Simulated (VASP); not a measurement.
**GW on CsSnI3: a test of the settings**

Aim: test the GW correction to the gap of CsSnI3. The starting structure is a computed structure from the Materials Project. Cell and atoms stay as given.

Calculated with VASP 6.6.1; GW on LDA orbitals, with plane waves and PAW data sets made for GW.

### Step 1. The structure

Symmetry: Pm-3m, No. 221, cubic system. Conventional cell: a = 6.286 Å, b = 6.286 Å, c = 6.286 Å, α = 90.00°, β = 90.00°, γ = 90.00°. Nearest to Cs lie 12 I at 4.45 Å. Nearest to I lie 2 Sn at 3.14 Å and 4 Cs at 4.45 Å. Nearest to Sn lie 6 I at 3.14 Å. Farther neighbours and most contacts between anions are not listed.

### Step 2. G0W0 (response cutoff 100 eV, 2×2×2 mesh)

It reads the orbitals and their derivatives (WAVECAR and WAVEDER) of a run with the empty bands, which follows a ground-state run; neither is shown.

Input file INCAR:

```
SYSTEM = CsSnI3
PREC = Accurate
ENCUT = 300
ISMEAR = 0
SIGMA = 0.01
LREAL = .FALSE.
GGA = CA
NBANDS = 568
ALGO = EVGW0
NELMGW = 1
ENCUTGW = 100
NOMEGA = 40
PRECFOCK = Fast
NBANDSGW = 32
LWAVE = .FALSE.
LCHARG = .FALSE.
```

Input file POSCAR:

```
CsSnI3
1.0
    6.2862280000      0.0000000000      0.0000000000
    0.0000000000      6.2862280000      0.0000000000
    0.0000000000      0.0000000000      6.2862280000
Cs I Sn
1 3 1
Direct
    0.5000000000      0.5000000000      0.5000000000
    0.0000000000      0.5000000000      0.0000000000
    0.0000000000      0.0000000000      0.5000000000
    0.5000000000      0.0000000000      0.0000000000
    0.0000000000      0.0000000000      0.0000000000
```

Input file KPOINTS:

```
Automatic mesh
0
Gamma
2 2 2
0 0 0
```

Potentials, in the order of the species: Cs_sv_GW, I_GW and Sn_d_GW (LDA family, release 64).

Command:

```console
> mpirun -np 8 vasp_std
```

Log:

```text
[banner, memory and clock lines left out]
running    8 mpi-ranks, on    1 nodes
 distrk:  each k-point on    8 cores,    1 groups
 distr:  one band on    1 cores,    8 groups

 POSCAR found type information on POSCAR CsI Sn
 POSCAR found :  3 types and       5 ions
|                                                                             |
|           W    W    AA    RRRRR   N    N  II  N    N   GGGG   !!!           |
|           W    W   A  A   R    R  NN   N  II  NN   N  G    G  !!!           |
|           W    W  A    A  R    R  N N  N  II  N N  N  G       !!!           |
|           W WW W  AAAAAA  RRRRR   N  N N  II  N  N N  G  GGG   !            |
|           WW  WW  A    A  R   R   N   NN  II  N   NN  G    G                |
|           W    W  A    A  R    R  N    N  II  N    N   GGGG   !!!           |
|                                                                             |
|     For optimal performance we recommend to set                             |
|       NCORE = 2 up to number-of-cores-per-socket                            |
|     NCORE specifies how many cores store one orbital (NPAR=cpu/NCORE).      |
|     This setting can greatly improve the performance of VASP for DFT.       |
|     The default, NCORE=1 might be grossly inefficient on modern             |
|     multi-core architectures or massively parallel machines. Do your [...]  |
|     Unfortunately you need to use the default for GW and RPA                |
|     calculations (for HF NCORE is supported but not extensively tested      |
|     yet).                                                                   |
|                                                                             |

|                                                                             |
|           W    W    AA    RRRRR   N    N  II  N    N   GGGG   !!!           |
|           W    W   A  A   R    R  NN   N  II  NN   N  G    G  !!!           |
|           W    W  A    A  R    R  N N  N  II  N N  N  G       !!!           |
|           W WW W  AAAAAA  RRRRR   N  N N  II  N  N N  G  GGG   !            |
|           WW  WW  A    A  R   R   N   NN  II  N   NN  G    G                |
|           W    W  A    A  R    R  N    N  II  N    N   GGGG   !!!           |
|                                                                             |
|     The default for ENCUTGWSOFT is different in this version of VASP.       |
|     please manually set ENCUTGWSOFT =100 in the INCAR file.                 |
|                                                                             |

 LDA part: xc-table for (Slater(with rela. corr.)+CA(PZ))
 , standard interpolation
 found WAVECAR, reading the header
 POSCAR, INCAR and KPOINTS ok, starting setup
 FFT: planning ... GRIDC
 FFT: planning ... GRID_SOFT
 FFT: planning ... GRID
 reading WAVECAR
 the WAVECAR file was read successfully
 initial charge from wavefunction
 available memory per node:     62.94 GB, setting MAXMEM to     64451

 The Fermi energy was updated, please check that it is located mid-gap
 values below the HOMO (VB) or above the LUMO (CB) will cause erroneous energies
 E-fermi :   2.2947

 calculate exact exchange contribution
 the WAVEDER file was read successfully
|                                                                             |
|           W    W    AA    RRRRR   N    N  II  N    N   GGGG   !!!           |
|           W    W   A  A   R    R  NN   N  II  NN   N  G    G  !!!           |
|           W    W  A    A  R    R  N N  N  II  N N  N  G       !!!           |
|           W WW W  AAAAAA  RRRRR   N  N N  II  N  N N  G  GGG   !            |
|           WW  WW  A    A  R   R   N   NN  II  N   NN  G    G                |
|           W    W  A    A  R    R  N    N  II  N    N   GGGG   !!!           |
|                                                                             |
|     Automatic setting of frequency mesh for GW failed. Frequency mesh       |
|     properly not suitable for determining QP energies. Consider             |
|     increasing number of kpoints.                                           |
|                                                                             |

energies w=
    0.000    0.000    0.403    0.000    0.803    0.000    1.198    0.000
    1.587    0.000    1.968    0.000    2.341    0.000    2.705    0.000
    3.061    0.000    3.411    0.000    3.753    0.000    4.092    0.000
    4.427    0.000    4.761    0.000    5.096    0.000    5.434    0.000
    5.777    0.000    6.129    0.000    6.492    0.000    6.870    0.000
    7.266    0.000    7.686    0.000    8.136    0.000    8.621    0.000
    9.152    0.000    9.740    0.000   10.398    0.000   11.147    0.000
   12.011    0.000   13.028    0.000   14.247    0.000   15.742    0.000
   17.626    0.000   20.082    0.000   23.421    0.000   28.223    0.000
   35.705    0.000   48.922    0.000   78.371    0.000  199.896    0.000
 responsefunction array rank=     592
 LDA part: xc-table for (Slater(with rela. corr.)+CA(PZ))
 , standard interpolation

 min. memory requirement per mpi rank    363.9 MB, per node   2910.9 MB

 allocating   5 responsefunctions rank=   592
 shmem allocating  40 responsefunctions rank=   592
 response function shared by NCSHMEM nodes    1
 Doing            5  frequencies on each core in blocks of           40
NQ=   1    0.0000    0.0000    0.0000,
|.........|.........|.........|.........|.........|.........|.........|.........
 performed        337000 updates of chi_q(r,r)
[... 4 lines left out ...]
 total number of BLAS operations       2257.52 Gflops
NQ=   3    0.5000    0.5000    0.0000,
|.........|.........|.........|.........|.........|.........|.........|.........
 performed       1303000 updates of chi_q(r,r)
 total number of BLAS operations       3434.91 Gflops
NQ=   4    0.5000    0.5000    0.5000,
|.........|.........|.........|.........|.........|.........|.........|.........
 performed       1640000 updates of chi_q(r,r)
 total number of BLAS operations       4257.86 Gflops
 resolving degeneracies of screened two electron integrals

 calculate QP shifts <psi_nk| G(iteration)W_0 |psi_nk>: iteration 1
 entering main loop
```

The job ended after 62 s (8 MPI ranks of Intel Xeon 6975P-C (Granite Rapids), shared host; peak memory 3.5 GiB; 6.4 min of CPU time).

Lines that name or quote the potential files are left out of all logs, and their timing lines are given in words.

From OUTCAR (step 2):

```text
ion  position               nearest neighbor table
   1  0.500  0.500  0.500-
   2  0.000  0.500  0.000-   5 3.14   5 3.14
   3  0.000  0.000  0.500-   5 3.14   5 3.14
   4  0.500  0.000  0.000-   5 3.14   5 3.14
   5  0.000  0.000  0.000-   2 3.14   3 3.14   4 3.14   3 3.14   2 3.14   4 3.14

  LATTYP: Found a simple cubic cell.
 ALAT       =     6.2862280000

 Subroutine GETGRP returns: Found 48 space group operations
 (whereof 48 operations were pure point group operations)

The static configuration has the point symmetry O_h .

 Found      4 irreducible k-points:

   k-points           NKPTS =      4   k-points in BZ     NKDIM =      8   number of bands    NBANDS=    568

   dimension x,y,z NGX =    36 NGY =   36 NGZ =   36
   dimension x,y,z NGXF=    72 NGYF=   72 NGZF=   72

   ENCUT  =  300.0 eV  22.05 Ry    4.70 a.u.   8.88  8.88  8.88*2*pi/ulx,y,z

   NELECT =      44.0000    total number of electrons

  energy-cutoff  :      300.00
  volume of cell :      248.41
      direct lattice vectors                 reciprocal lattice vectors
     6.286228000  0.000000000  0.000000000     0.159077908  0.000000000  0.000000000
     0.000000000  6.286228000  0.000000000     0.000000000  0.159077908  0.000000000
     0.000000000  0.000000000  6.286228000     0.000000000  0.000000000  0.159077908

 k-points in reciprocal lattice and weights: Automatic mesh
   0.00000000  0.00000000  0.00000000       0.125
   0.50000000  0.00000000  0.00000000       0.375
   0.50000000  0.50000000  0.00000000       0.375
   0.50000000  0.50000000  0.50000000       0.125

 E-fermi :   2.2947

 QP shifts <psi_nk| G(iteration)W_0 |psi_nk>: iteration 1
 for sc-GW calculations column KS-energies equals QP-energies in previous step
 and V_xc(KS)=  KS-energies - (<T + V_ion + V_H > + <T+V_H+V_ion>^1  + <V_x>^1)
 k-point   1 :       0.0000    0.0000    0.0000
  band No.  KS-energies  QP-energies   sigma(KS)   V_xc(KS)     V^pw_x(r,r')   Z            occupation Imag(sigma)
    ...
     19       0.2056      -0.4587     -11.7611     -10.8300     -13.8943       0.7135       2.0000       0.2246
     20       0.3418      -0.2596     -11.9214     -11.0852     -13.9298       0.7192       2.0000       0.2164
     21       0.3418      -0.2596     -11.9214     -11.0852     -13.9298       0.7192       2.0000       0.2164
     22       0.3418      -0.2596     -11.9214     -11.0852     -13.9298       0.7192       2.0000       0.2164
     23       4.2969       4.6529      -5.9478      -6.3993      -2.4194       0.7885       0.0000      -0.1234
     24       5.3904       5.7415      -5.9774      -6.4241      -2.4646       0.7861       0.0000      -0.1331
     25       5.3904       5.7415      -5.9774      -6.4241      -2.4646       0.7861       0.0000      -0.1331
     26       5.7708       6.1322      -6.8248      -7.2903      -3.0987       0.7764       0.0000      -0.1374
    ...

 k-point   2 :       0.5000    0.0000    0.0000
  band No.  KS-energies  QP-energies   sigma(KS)   V_xc(KS)     V^pw_x(r,r')   Z            occupation Imag(sigma)
    ...
     19       0.0438      -0.6130     -11.4177     -10.5008     -13.5283       0.7164       2.0000       0.2262
     20       0.2317      -0.3940     -11.7548     -10.8819     -13.8103       0.7169       2.0000       0.2205
     21       0.2317      -0.3940     -11.7548     -10.8819     -13.8103       0.7169       2.0000       0.2205
     22       0.7708       0.3398     -12.2523     -11.6611     -13.7416       0.7292       2.0000       0.2126
     23       3.2099       3.6029      -9.6475     -10.1781      -5.7862       0.7408       0.0000      -0.1186
     24       5.8423       6.2951      -6.9078      -7.4898      -3.2581       0.7780       0.0000      -0.1326
     25       6.0661       6.3522      -6.1733      -6.5402      -2.5335       0.7798       0.0000      -0.1439
     26       6.3479       6.8033     -10.4871     -11.1197      -6.0121       0.7199       0.0000      -0.2623
    ...

 k-point   3 :       0.5000    0.5000    0.0000
  band No.  KS-energies  QP-energies   sigma(KS)   V_xc(KS)     V^pw_x(r,r')   Z            occupation Imag(sigma)
    ...
     19      -0.1000      -0.7716     -11.4046     -10.4631     -13.5753       0.7134       2.0000       0.2344
     20      -0.0198      -0.5463     -12.2326     -11.5020     -14.2463       0.7206       2.0000       0.2358
     21       0.7657       0.1423     -12.1330     -11.2701     -14.1093       0.7225       2.0000       0.2100
     22       1.4554       1.0915     -12.2409     -11.7470     -13.3593       0.7368       2.0000       0.1934
     23       2.9018       3.2786      -9.6639     -10.1717      -5.9215       0.7419       0.0000      -0.1067
     24       2.9018       3.2786      -9.6639     -10.1717      -5.9215       0.7419       0.0000      -0.1067
     25       6.0536       6.4906     -10.2886     -10.8859      -6.0216       0.7318       0.0000      -0.2243
     26       6.3766       6.8614      -6.4460      -7.0688      -2.6771       0.7785       0.0000      -0.1418
    ...

 k-point   4 :       0.5000    0.5000    0.5000
  band No.  KS-energies  QP-energies   sigma(KS)   V_xc(KS)     V^pw_x(r,r')   Z            occupation Imag(sigma)
    ...
     19       0.7814       0.1550     -12.1669     -11.3025     -14.1438       0.7247       2.0000       0.2093
     20       0.7814       0.1550     -12.1669     -11.3025     -14.1438       0.7247       2.0000       0.2093
     21       0.7814       0.1550     -12.1669     -11.3025     -14.1438       0.7247       2.0000       0.2093
     22       2.1324       1.8252     -12.3301     -11.9181     -13.1447       0.7456       2.0000       0.1798
     23       2.4569       2.8488      -9.3091      -9.8318      -5.6138       0.7498       0.0000      -0.0994
     24       2.4569       2.8488      -9.3091      -9.8318      -5.6138       0.7498       0.0000      -0.0994
     25       2.4569       2.8488      -9.3091      -9.8318      -5.6138       0.7498       0.0000      -0.0994
     26       5.1849       5.5477      -6.0495      -6.5121      -2.4328       0.7843       0.0000      -0.1354
    ...
```

G0W0 (response cutoff 100 eV, 2×2×2 mesh): the quasiparticle gap on this mesh is 1.024 eV, +0.699 eV from the LDA gap on the same points, with 568 bands.

### Step 3. G0W0 (response cutoff 160 eV, 2×2×2 mesh)

It reads the orbitals and their derivatives (WAVECAR and WAVEDER) of a run with the empty bands, which follows a ground-state run; neither is shown.

INCAR, as its differences from that of step 2:

```diff
@@ -7,6 +7,6 @@
 GGA = CA
-NBANDS = 568
+NBANDS = 1144
 ALGO = EVGW0
 NELMGW = 1
-ENCUTGW = 100
+ENCUTGW = 160
 NOMEGA = 40
```

POSCAR is that of step 2.

KPOINTS is that of step 2.

Command:

```console
> mpirun -np 8 vasp_std
```

Log:

```text
[banner, memory and clock lines left out]
running    8 mpi-ranks, on    1 nodes
[...]
[... a notice as in an earlier step ...]

|                                                                             |
|           W    W    AA    RRRRR   N    N  II  N    N   GGGG   !!!           |
|           W    W   A  A   R    R  NN   N  II  NN   N  G    G  !!!           |
|           W    W  A    A  R    R  N N  N  II  N N  N  G       !!!           |
|           W WW W  AAAAAA  RRRRR   N  N N  II  N  N N  G  GGG   !            |
|           WW  WW  A    A  R   R   N   NN  II  N   NN  G    G                |
|           W    W  A    A  R    R  N    N  II  N    N   GGGG   !!!           |
|                                                                             |
|     The default for ENCUTGWSOFT is different in this version of VASP.       |
|     please manually set ENCUTGWSOFT =160 in the INCAR file.                 |
|                                                                             |

[...]
min. memory requirement per mpi rank   1152.2 MB, per node   9217.2 MB

 allocating   5 responsefunctions rank=  1192
 shmem allocating  40 responsefunctions rank=  1192
 response function shared by NCSHMEM nodes    1
 Doing            5  frequencies on each core in blocks of           40
NQ=   1    0.0000    0.0000    0.0000,
|.........|.........|.........|.........|.........|.........|.........|.........
 performed        687000 updates of chi_q(r,r)
 total number of BLAS operations       7778.95 Gflops
NQ=   2    0.5000    0.0000    0.0000,
|.........|.........|.........|.........|.........|.........|.........|.........
 performed       1667000 updates of chi_q(r,r)
 total number of BLAS operations      17974.80 Gflops
NQ=   3    0.5000    0.5000    0.0000,
|.........|.........|.........|.........|.........|.........|.........|.........
 performed       2647000 updates of chi_q(r,r)
 total number of BLAS operations      28028.05 Gflops
NQ=   4    0.5000    0.5000    0.5000,
|.........|.........|.........|.........|.........|.........|.........|.........
 performed       3334000 updates of chi_q(r,r)
 total number of BLAS operations      34541.56 Gflops
 resolving degeneracies of screened two electron integrals

 calculate QP shifts <psi_nk| G(iteration)W_0 |psi_nk>: iteration 1
 entering main loop
[key lines of the parts left out:]
E-fermi :   2.2947
```

Wall time 3.4 min (8 MPI ranks); peak memory 10 GiB; 22 min of CPU time.

Parts of OUTCAR (step 3):

```text
 QP shifts <psi_nk| G(iteration)W_0 |psi_nk>: iteration 1
 for sc-GW calculations column KS-energies equals QP-energies in previous step
 and V_xc(KS)=  KS-energies - (<T + V_ion + V_H > + <T+V_H+V_ion>^1  + <V_x>^1)
 k-point   1 :       0.0000    0.0000    0.0000
  band No.  KS-energies  QP-energies   sigma(KS)   V_xc(KS)     V^pw_x(r,r')   Z            occupation Imag(sigma)
    ...
     19       0.2056      -0.6284     -12.0004     -10.8300     -13.8943       0.7126       2.0000       0.1137
     20       0.3418      -0.4397     -12.1733     -11.0852     -13.9298       0.7182       2.0000       0.0996
     21       0.3418      -0.4397     -12.1733     -11.0852     -13.9298       0.7182       2.0000       0.0996
     22       0.3418      -0.4397     -12.1733     -11.0852     -13.9298       0.7182       2.0000       0.0996
     23       4.2969       4.6002      -6.0146      -6.3993      -2.4194       0.7883       0.0000      -0.1753
     24       5.3904       5.6960      -6.0353      -6.4241      -2.4646       0.7859       0.0000      -0.1819
     25       5.3904       5.6960      -6.0353      -6.4241      -2.4646       0.7859       0.0000      -0.1819
     26       5.7708       6.0823      -6.8891      -7.2903      -3.0987       0.7762       0.0000      -0.1915
    ...

[... 1 part as in an earlier step ...]

[... 2 further parts left out ...]
[key lines of the parts left out:]
E-fermi :   2.2947
```

G0W0 (response cutoff 160 eV, 2×2×2 mesh): the quasiparticle gap on this mesh is 1.123 eV, +0.798 eV from the LDA gap on the same points, with 1144 bands.

### Correction: the frequency grid was too coarse

The log of the run of step 3 flags a fault:

```text
 -----------------------------------------------------------------------------
|                                                                             |
|           W    W    AA    RRRRR   N    N  II  N    N   GGGG   !!!           |
|           W    W   A  A   R    R  NN   N  II  NN   N  G    G  !!!           |
|           W    W  A    A  R    R  N N  N  II  N N  N  G       !!!           |
|           W WW W  AAAAAA  RRRRR   N  N N  II  N  N N  G  GGG   !            |
|           WW  WW  A    A  R   R   N   NN  II  N   NN  G    G                |
|           W    W  A    A  R    R  N    N  II  N    N   GGGG   !!!           |
|                                                                             |
|     Automatic setting of frequency mesh for GW failed. Frequency mesh       |
|     properly not suitable for determining QP energies. Consider             |
|     increasing number of kpoints.                                           |
|                                                                             |
 -----------------------------------------------------------------------------
```

NOMEGA = 40 has to cover frequencies up to 201 eV, and near 10 eV its points are 0.66 eV apart. Its first step, 0.40 eV, is too large beside a starting gap of 0.32 eV. The warning suggests more k points, but the grid itself can be refined on the same mesh. A coarse grid also brings a wide broadening, because the default CSHIFT goes as OMEGAMAX/NOMEGA, and that shifts the quasiparticle levels.

The cure is more frequencies, with the end of the grid's dense part (OMEGAMAX) set by hand. CSHIFT is fixed as well, or the broadening would change with every grid. After a fresh ground state and empty bands, the GW step runs with these changes:

```diff
-NOMEGA = 40
+NOMEGA = 384
+MAXMEM = 1400
+OMEGAMAX = 30
+CSHIFT = 0.2
```

MAXMEM only caps each rank's memory. Started by `mpirun -np 26 vasp_std`, it gives these band edges in OUTCAR:

```text
 k-point   4 :       0.5000    0.5000    0.5000
  band No.  KS-energies  QP-energies   sigma(KS)   V_xc(KS)     V^pw_x(r,r')   Z            occupation Imag(sigma)
    ...
     22       2.1324       1.7166     -12.4864     -11.9181     -13.1447       0.7317       2.0000       0.0153
     23       2.4569       2.7380      -9.4497      -9.8317      -5.6138       0.7357       0.0000      -0.0686
```

The series that tests it:

| run | NOMEGA | OMEGAMAX (eV) | CSHIFT (eV) | spacing near 10 eV (eV) | grid warning | gap (eV) | wall time |
| --- | --- | --- | --- | --- | --- | --- | --- |
| first run | 40 | default | default | 0.66 | yes | 1.123 | 3.4 min |
| the same again | 40 | default | default | 0.66 | yes | 1.123 | 5.8 min |
| test | 192 | 30 | 0.4 | 0.12 | no | 1.058 | 13 min |
| test | 192 | 30 | 0.2 | 0.12 | no | 1.028 | 13 min |
| rerun | 384 | 30 | 0.2 | 0.12 | no | 1.021 | 19 min |
| test | 384 | 30 | 0.1 | 0.12 | no | 1.017 | 16 min |

Doubling the grid from 192 to 384 points moves the gap by 7 meV, and the warning is gone. By the logs the larger grid is no finer near 10 eV, so it doesn't test the spacing there. Halving the broadening from 0.4 to 0.2 eV moves it by 30 meV, and halving it again by 5 meV. Apart from that spacing, the frequency integration is now good to about 0.02 eV. Differences are taken before rounding. The first run was on 8 MPI ranks of Intel Xeon 6975P-C (Granite Rapids), shared host. The new runs used another build of VASP 6.6.1, on 26 MPI ranks of AMD EPYC (Zen 3) in a virtual machine, shared host.

Each of these GW runs was repeated in this way:

| run | first gap (eV) | rerun (eV) | change (eV) | NOMEGA | last doubling (eV) | wall time, on various hosts |
| --- | --- | --- | --- | --- | --- | --- |
| G0W0 on LDA, 568 bands, ENCUTGW 100 eV (step 2) | 1.024 | 0.933 | -0.090 | 40 → 384 | -0.004 | 62 s (8 ranks) → 3.1 min (8 ranks) |
| G0W0 on LDA, 1144 bands, ENCUTGW 160 eV (step 3) | 1.123 | 1.021 | -0.101 | 40 → 384 | -0.007 | 3.4 min (8 ranks) → 19 min (26 ranks) |

The coarse grids put every gap too high, by 0.09 to 0.10 eV. The reruns' values replace them. Differences between these gaps change by up to 0.011 eV. Anything else that rests on VASP's first quasiparticle levels still carries the first grid's error. Convergence in the bands, the response cutoff and the k mesh is a separate matter, which this test doesn't settle.

(Part 1 of 2 ends here.)

[Lines on the potential files, build, host, timing and source positions are cut from VASP's logs without a mark.]

[Logs are printed without paths, hosts, clocks, repeated set-up lines and the standing remarks that a program may print on its own settings, such as how far it seeks lower states.]

[Hosts, paths, dates, database ids (printed as entryN), source tags and the programs' standing remarks are cut or masked in the printed files.]
